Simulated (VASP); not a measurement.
# Al8HRu8 (a cell with a defect) in VASP: single point with PBE

Aim: the single point of Al8HRu8 (a cell with a defect) with PBE.

Program: VASP 6.6.1. These are calculated values, not measurements. Logs are shortened: lines on timing, memory, paths and dates and some standing lists are left out, and cuts for length are marked.

### Step 1. The cell of the first run

The cell holds a defect, 17 atoms: a = 6.188 Å, b = 6.188 Å, c = 6.188 Å, α = 90.00°, β = 90.00°, γ = 90.00°.

### Step 2. Single point, PBE

Input file INCAR:

```
SYSTEM = Al8HRu8
PREC     = Accurate       ! precision mode
ENCUT    = 520            ! plane-wave cutoff, eV
EDIFF    = 1E-6           ! SCF threshold, eV
ISMEAR   = -1             ! smearing method
SIGMA    = 1.0            ! smearing width, eV
LREAL    = Auto         
LASPH    = .True.         ! aspherical terms in the spheres
NELM     = 80             ! most SCF steps
ALGO     = Normal         ! electronic algorithm
ISIF     = 2              ! what is computed and relaxed
LWAVE    = .False.        ! write WAVECAR
LCHARG   = .False.        ! write CHGCAR
GGA      = PE             ! functional
NBANDS   = 82             ! bands
```

Input file KPOINTS:

```
regular mesh
0
Gamma
  3 3 3
  0 0 0
```

Input file POSCAR:

```
Al8HRu8
1.0
    6.1881700300      0.0000000000      0.0000000000
    0.0000000000      6.1881700300      0.0000000000
    0.0000000000      0.0000000000      6.1881700300
Al Ru H
8 8 1
Direct
    0.0079925082     -0.0076355368     -0.0283836739
    0.0079440286     -0.0076033787      0.5287928393
    0.0017357312      0.5017990755     -0.0007936110
    0.0017126226      0.5017830772      0.5012124723
    0.5008865278      0.0008155884     -0.0004707369
    0.5009139996      0.0008390203      0.5008884670
    0.5013498312      0.4994463606      0.0065442610
    0.5013706774      0.4994264839      0.4938807410
    0.2445323888      0.2443808093      0.2502150058
    0.2553312195      0.2545418100      0.7502096706
    0.2514843633      0.7504200721      0.2502363368
    0.2611589520      0.7416187625      0.7501949652
    0.7474901267      0.2540497421      0.2501935132
    0.7494991213      0.2528556896      0.7502200129
    0.7557746438      0.7551408538      0.2502109658
    0.7465913150      0.7459302148      0.7502171042
   -0.0510879628      0.0615126925      0.2501718590
```

Potentials or basis: VASP PAW PBE potentials, release 64 (Al, Ru_pv, H).

The run is started by

```sh
> cat potpaw_PBE.64/Al/POTCAR potpaw_PBE.64/Ru_pv/POTCAR potpaw_PBE.64/H/POTCAR > POTCAR
> mpirun -np 1 vasp_std > vasp.out
```

OUTCAR:

```text
SYSTEM = Al8HRu8
   PREC = Accurate
   ENCUT = 520
   EDIFF = 1E-6
   ISMEAR = -1
   LREAL = Auto
   LASPH = .True.
   NELM = 80
   ISIF = 2
   GGA = PE

 ion  position               nearest neighbor table
   1  0.008  0.992  0.972-  17 1.81  12 2.60  16 2.61  10 2.62  14 2.65  11 2.74   2 2.74   9 2.75
                            15 2.75  13 2.86   3 3.04   5 3.06   5 3.14   3 3.16
   2  0.008  0.992  0.529-  17 1.81  12 2.60  16 2.61  10 2.62  14 2.65  11 2.74   1 2.74   9 2.75
                            15 2.75  13 2.86   4 3.04   6 3.06   6 3.14   4 3.16
   3  0.002  0.502  0.999-  16 2.67  12 2.67  11 2.68  10 2.68  14 2.68  15 2.68   9 2.68  13 2.69
                             1 3.04   4 3.08   7 3.09   7 3.10   4 3.11   1 3.16
   4  0.002  0.502  0.501-  16 2.67  12 2.67  11 2.68  10 2.68  14 2.68  15 2.68   9 2.68  13 2.69
                             2 3.04   3 3.08   8 3.09   8 3.10   3 3.11   2 3.16
   5  0.501  0.001  1.000-  12 2.67  10 2.67  14 2.68  16 2.68  11 2.68  13 2.68   9 2.68  15 2.68
                             1 3.06   6 3.09   7 3.09   6 3.10   7 3.10   1 3.14
   6  0.501  0.001  0.501-  12 2.67  10 2.67  14 2.68  16 2.68  11 2.68  13 2.68   9 2.68  15 2.68
                             2 3.06   8 3.09   5 3.09   5 3.10   8 3.10   2 3.14
   7  0.501  0.499  0.007-  13 2.63  12 2.64  11 2.66  10 2.67  16 2.67  14 2.68  15 2.69   9 2.70
                             8 3.02   5 3.09   3 3.09   3 3.10   5 3.10   8 3.17
   8  0.501  0.499  0.494-  13 2.63  12 2.64  11 2.66  10 2.67  16 2.67  14 2.68  15 2.69   9 2.70
                             7 3.02   6 3.09   4 3.09   4 3.10   6 3.10   7 3.17
   9  0.245  0.244  0.250-   6 2.68   5 2.68   4 2.68   3 2.68   8 2.70   7 2.70   2 2.75   1 2.75
                            11 3.06  13 3.08  10 3.10  10 3.10  13 3.11  11 3.13
  10  0.255  0.255  0.750-   1 2.62   2 2.62   8 2.67   7 2.67   5 2.67   6 2.67   3 2.68   4 2.68
                            12 3.01  14 3.06   9 3.10   9 3.10  14 3.13  12 3.17
  11  0.251  0.750  0.250-   8 2.66   7 2.66   4 2.68   3 2.68   6 2.68   5 2.68   1 2.74   2 2.74
                             9 3.06  15 3.07  12 3.09  12 3.10  15 3.12   9 3.13
  12  0.261  0.742  0.750-   1 2.60   2 2.60   7 2.64   8 2.64   5 2.67   3 2.67   4 2.67   6 2.67
                            16 3.00  10 3.01  11 3.09  11 3.10  10 3.17  16 3.18
  13  0.747  0.254  0.250-  17 1.72   8 2.63   7 2.63   6 2.68   5 2.68   4 2.69   3 2.69   2 2.86
                             1 2.86   9 3.08  15 3.09  14 3.09  14 3.09  15 3.10   9 3.11
  14  0.749  0.253  0.750-   2 2.65   1 2.65   6 2.68   5 2.68   4 2.68   3 2.68   8 2.68   7 2.68
                            16 3.05  10 3.06  13 3.09  13 3.09  10 3.13  16 3.14
  15  0.756  0.755  0.250-   4 2.68   3 2.68   6 2.68   5 2.68   7 2.69   8 2.69   2 2.75   1 2.75
                            11 3.07  13 3.09  16 3.10  16 3.10  13 3.10  11 3.12
  16  0.747  0.746  0.750-   1 2.61   2 2.61   7 2.67   8 2.67   3 2.67   4 2.67   5 2.68   6 2.68
                            12 3.00  14 3.05  15 3.10  15 3.10  14 3.14  12 3.18
  17  0.949  0.062  0.250-  13 1.72   1 1.81   2 1.81

  LATTYP: Found a simple cubic cell.
 ALAT       =     6.1881700300

  Lattice vectors:

 A1 = (   6.1881700300,   0.0000000000,   0.0000000000)
 A2 = (   0.0000000000,   6.1881700300,   0.0000000000)
 A3 = (   0.0000000000,   0.0000000000,   6.1881700300)
[... 165 lines left out ...]
     AMIX     =   0.40;   BMIX     =  1.00
     AMIX_MAG =   1.60;   BMIX_MAG =  1.00
  volume/ion in A,a.u.               =      13.94        94.07
  Fermi-wavevector in a.u.,A,eV,Ry     =   1.363807  2.577221 25.306406  1.859968
  Thomas-Fermi vector in A             =   2.490177
   LORBIT       =      0    0 simple, 1 ext, 2 COOP (PROOUT), +10 PAW based schemes
   GGA     = PE    functional components
   LHFCALC =     F    Hartree Fock is set to
   AEXX    =    0.0000 exact exchange contribution
   IVDW    =     0    specifies the selected vdW correction
   LEPSILON=     F    determine dielectric tensor
   LRPA    =     F    only Hartree local field effects (RPA)
 non-spin polarized calculation
  energy-cutoff  :      520.00
  volume of cell :      236.97
 maximum number of plane-waves:      6403
 NGX is ok and might be reduce to    48
   NGX = 23   NGY = 23   NGZ = 23

 number of electron     137.0000006 magnetization

 Free energy of the ion-electron system (eV)
  ---------------------------------------------------
  ext. energy  EPLUGINS =         0.00000000
  ---------------------------------------------------
  free energy    TOTEN  =      -133.42519290 eV

  energy without entropy =     -100.76036193  energy(sigma->0) =     -117.09277741

 E-fermi :  10.3073     XC(G=0): -12.1004

 val. band max:       10.2042141563   @ k =   0.0000   0.3333   0.0000
 cond. band min:      10.6903486762   @ k =   0.0000   0.0000   0.0000
 fundamental gap:      0.4861345199
 Fermi energy:        10.3072864898

 k-point     1 :       0.0000    0.0000    0.0000
  band No.  band energies     occupation
      1     -32.5737      2.00000
      2     -32.4536      2.00000
      3     -32.4343      2.00000
      4     -32.4291      2.00000
      5     -32.4130      2.00000
      6     -32.4084      2.00000
[... 1151 lines left out ...]
     79      13.5507      0.07513
     80      13.7460      0.06221
 [bands above 80 left out]

------------------------ aborting loop because EDIFF is reached ----------------------------------------

  FORCE on cell =-STRESS in cart. coord.  units (eV):
  Direction    XX          YY          ZZ          XY          YZ          ZX
  --------------------------------------------------------------------------------------
  -------------------------------------------------------------------------------------
  Total        1.0873863      1.1791237      4.0010372     -1.1764479     -0.0029330     -0.0049140
  in kB        7.3520374      7.9722927     27.0518182     -7.9542009     -0.0198303     -0.0332245
  external PRESSURE =      14.1253828 kB  Pullay stress =       0.0000000 kB

 VOLUME and BASIS-vectors are now :
 -----------------------------------------------------------------------------
  energy-cutoff  :      520.00
  volume of cell :      236.97
      direct lattice vectors                 reciprocal lattice vectors
     6.188170030  0.000000000  0.000000000     0.161598662  0.000000000  0.000000000
     0.000000000  6.188170030  0.000000000     0.000000000  0.161598662  0.000000000
     0.000000000  0.000000000  6.188170030     0.000000000  0.000000000  0.161598662

 POSITION                                       TOTAL-FORCE (eV/Angst)
 -----------------------------------------------------------------------------------
      0.04946      6.14092      6.01253        -0.010180      0.000645      0.007100
      0.04916      6.14112      3.27226        -0.008194     -0.000416     -0.006978
      0.01074      3.10522      6.18326        -0.006674     -0.003638     -0.000387
      0.01060      3.10512      3.10159        -0.006285     -0.003471     -0.000858
      3.09957      0.00505      6.18526        -0.007043     -0.009041     -0.002562
      3.09974      0.00519      3.09958        -0.008561     -0.009577      0.004039
[... 9 lines left out ...]
      4.62003      4.61594      4.64247        -0.008457     -0.006513     -0.000035
      5.87203      0.38065      1.54811         0.068664      0.075377      0.000894
 -----------------------------------------------------------------------------------
    total drift:                                0.009083      0.004134      0.003043

  FREE ENERGIE OF THE ION-ELECTRON SYSTEM (eV)
  ---------------------------------------------------
  free  energy   TOTEN  =      -133.4251928960 eV

  energy  without entropy=     -100.7603619318  energy(sigma->0) =     -117.09277741
```

stdout:

```text
POSCAR found type information on POSCAR AlRuH
 POSCAR found :  3 types and      17 ions
 scaLAPACK will be used
 LDA part: xc-table for (Slater+PW92), standard interpolation
 POSCAR, INCAR and KPOINTS ok, starting setup
 FFT: planning ... GRIDC
[... 17 lines left out ...]
|     is unoccupied at all k-points. It is always recommended to include      |
|     a few unoccupied bands to accelerate the convergence of                 |
|     molecular-dynamics runs (even for insulators or semiconductors),        |
|     since the presence of unoccupied bands improves wavefunction            |
|     prediction and helps to suppress 'band-crossings'.                      |
|                                                                             |
 -----------------------------------------------------------------------------
```

Wall time 8.4 min (1 thread of Intel Xeon Platinum 8488C (Sapphire Rapids), shared host); peak memory 0.42 GiB.

Results:

| Item | Value |
| --- | --- |
| Free energy | -133.4252 eV |
| Pressure | 1.4 GPa |
| Largest force | 0.102 eV/Å |
| Band gap on the k mesh | zero (an odd number of electrons rules out a gap without spin polarisation) |

Forces on the atoms (eV/Å):
```
Al  -0.010  0.001  0.007
Al  -0.008  0.000 -0.007
Al  -0.007 -0.004  0.000
Al  -0.006 -0.003 -0.001
Al  -0.007 -0.009 -0.003
Al  -0.009 -0.010  0.004
Al  -0.005  0.003 -0.003
Al  -0.005  0.004  0.003
Ru   0.002 -0.001  0.000
Ru  -0.009 -0.009  0.000
Ru  -0.008  0.001 -0.001
Ru  -0.004 -0.006  0.000
Ru   0.018 -0.027  0.000
Ru  -0.002 -0.007  0.000
Ru   0.000 -0.001  0.000
Ru  -0.008 -0.007  0.000
H    0.069  0.075  0.001
```

Caveat: the highest band isn't always empty, so the run may have too few bands; so wide a smearing shifts energies and pressures.

The gap in the log of VASP goes by the Fermi energy; the results here count the filled bands.

Checking the settings:

The output of the VASP run above holds a warning:

```
Your highest band is occupied at some k-points! Unless you are
performing a calculation for an insulator or semiconductor, without
unoccupied bands, you have included TOO FEW BANDS!! Please increase
the parameter NBANDS in file INCAR to ensure that the highest band
is unoccupied at all k-points. It is always recommended to include
a few unoccupied bands to accelerate the convergence of
molecular-dynamics runs (even for insulators or semiconductors),
since the presence of unoccupied bands improves wavefunction
prediction and helps to suppress 'band-crossings'.
```

With 82 bands the highest one wasn't always empty. A run without an empty band can't tell whether further states should be occupied, and if they should, its results are off.

The run was repeated with this line in the INCAR, and nothing else changed:

```
NBANDS = 115
```

The warning no longer appears.

|  | first run | second run |
| --- | --- | --- |
| energy per atom, σ → 0 (eV) | -6.8878 | -6.8624 |
| pressure (GPa) | 1.41 | 2.20 |
| largest force on an atom (eV/Å) | 0.102 | 0.101 |

With the change the energy per atom rises by 0.0254 eV and the pressure rises by 0.79 GPa. As far as this setting goes, the second run's values are the better ones. The other settings and the input cell are as before, and weren't tested.

Both runs used VASP 6.6.1, the later one in a build with local bug fixes that don't change this comparison. The second took 11 min on one core of an Intel Xeon Platinum 8375C, on a shared host.
